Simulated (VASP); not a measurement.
Set up this calculation in VASP 6.6.1, as the native input.

- Task: relaxation of cell and atoms
- Functional: r2SCAN
- Potentials or basis: VASP PAW PBE potentials, release 64 (Si, Sb)
- Cutoff: 600 eV
- k mesh: 4 × 4 × 4
- Occupations: gaussian, width 0.1 eV
- Spin: no spin polarisation
- Dipole correction: no
- Further INCAR settings: ALGO = Normal; EDIFF = 1e-06; IBRION = 2; EDIFFG = -0.04; NSW = 90; ISIF = 3

Crystal: Si3Sb.

```
Si Sb
1.0
     4.13875    0.00000    0.00000
     0.00000    4.13875    0.00000
     0.00000    0.00000    4.13875
Si Sb
3 1
Direct
  0.00000 0.50000 0.50000
  0.50000 0.00000 0.50000
  0.50000 0.50000 0.00000
  0.00000 0.00000 0.00000
```

The input as run:

POSCAR

```
Si3Sb
1.0
    4.1387528297      0.0000000000      0.0000000000
    0.0000000000      4.1387528297      0.0000000000
    0.0000000000      0.0000000000      4.1387528297
Si Sb
3 1
Direct
    0.0000000000      0.5000000000      0.5000000000
    0.5000000000      0.0000000000      0.5000000000
    0.5000000000      0.5000000000      0.0000000000
    0.0000000000      0.0000000000      0.0000000000
```

INCAR.step1

```
PREC     = Accurate       # precision mode
ENCUT    = 600            # plane-wave cutoff, eV
ISMEAR   = 0              # smearing method
SIGMA    = 0.1            # smearing width, eV
LREAL    = False          # projectors in reciprocal space
LASPH    = True           # aspherical terms in the spheres
NELM     = 80             # most SCF steps
GGA      = PE             # functional
ALGO     = Normal         # electronic algorithm
EDIFF    = 1E-4           # SCF threshold, eV
LWAVE    = True           # write WAVECAR
LCHARG   = False          # write CHGCAR
```

INCAR.step2

```
PREC     = Accurate       # precision mode
ENCUT    = 600            # plane-wave cutoff, eV
EDIFF    = 1E-6           # SCF threshold, eV
ISMEAR   = 0              # smearing method
SIGMA    = 0.1            # smearing width, eV
LREAL    = False          # projectors in reciprocal space
LASPH    = True           # aspherical terms in the spheres
NELM     = 80             # most SCF steps
ALGO     = Normal         # electronic algorithm
ISIF     = 3              # what is computed and relaxed
LWAVE    = False          # write WAVECAR
LCHARG   = False          # write CHGCAR
METAGGA  = R2SCAN         # meta-GGA
LMIXTAU  = True         
IBRION   = 2              # ionic algorithm
NSW      = 90             # ionic steps
EDIFFG   = -0.04          # ionic threshold
ISTART   = 1
```

KPOINTS

```
regular mesh
0
Gamma
  4 4 4
```

Potentials or basis: VASP PAW PBE potentials, release 64 (Si, Sb).

Launch:

```sh
$ cat potpaw_PBE.64/Si/POTCAR potpaw_PBE.64/Sb/POTCAR > POTCAR
$ cp INCAR.step1 INCAR
$ mpirun -np 1 vasp_std > vasp.out
$ cp INCAR.step2 INCAR
$ mpirun -np 1 vasp_std > vasp.out
```

It gave:

```yaml
Relaxed_volume: 18.64 Å³/atom
Relaxed_cell: a = 4.209 Å, b = 4.209 Å, c = 4.209 Å, α = 90.00°, β = 90.00°, γ = 90.00°
Space_group_after_relaxing_to_0.1_Å: Pm-3m (No. 221)
Energy_gained_by_relaxing: 12.0 meV/atom
Ionic_steps: 3
Pressure_after_relaxing: 0.0 GPa
```

Caveat: the k points lie up to 0.37 Å⁻¹ apart in the final cell; the highest band isn't always empty, so the run may have too few bands; the PAW data sets were made with another functional, which shifts forces and pressure a little.

Wall time 2.9 min on 1 thread of Intel Xeon 8259CL, on a shared host, peak memory 0.23 GiB.

Checking the settings:

There is a warning in the output of the VASP run above:

```
Your highest band is occupied at some k-points! Unless you are
performing a calculation for an insulator or semiconductor, without
unoccupied bands, you have included TOO FEW BANDS!! Please increase
the parameter NBANDS in file INCAR to ensure that the highest band
is unoccupied at all k-points. It is always recommended to include
a few unoccupied bands to accelerate the convergence of
molecular-dynamics runs (even for insulators or semiconductors),
since the presence of unoccupied bands improves wavefunction
prediction and helps to suppress 'band-crossings'.
```

With 12 bands the highest one wasn't always empty. A run without an empty band can't tell whether further states should be occupied, and if they should, its results are off.

So the calculation was run again with this line in the INCAR, and nothing else changed:

```
NBANDS = 18
```

The warning no longer appears.

|  | first run | second run |
| --- | --- | --- |
| relaxed volume per atom (Å³) | 18.64 | 18.64 |
| relaxed length of the first cell vector (Å) | 4.209 | 4.209 |

Here the values hardly move, which could only be known by checking.

Both runs used VASP 6.6.1, the later one in a build with local bug fixes. The second took 95 s on one core of an Intel Xeon Platinum 8259CL, on a shared host.
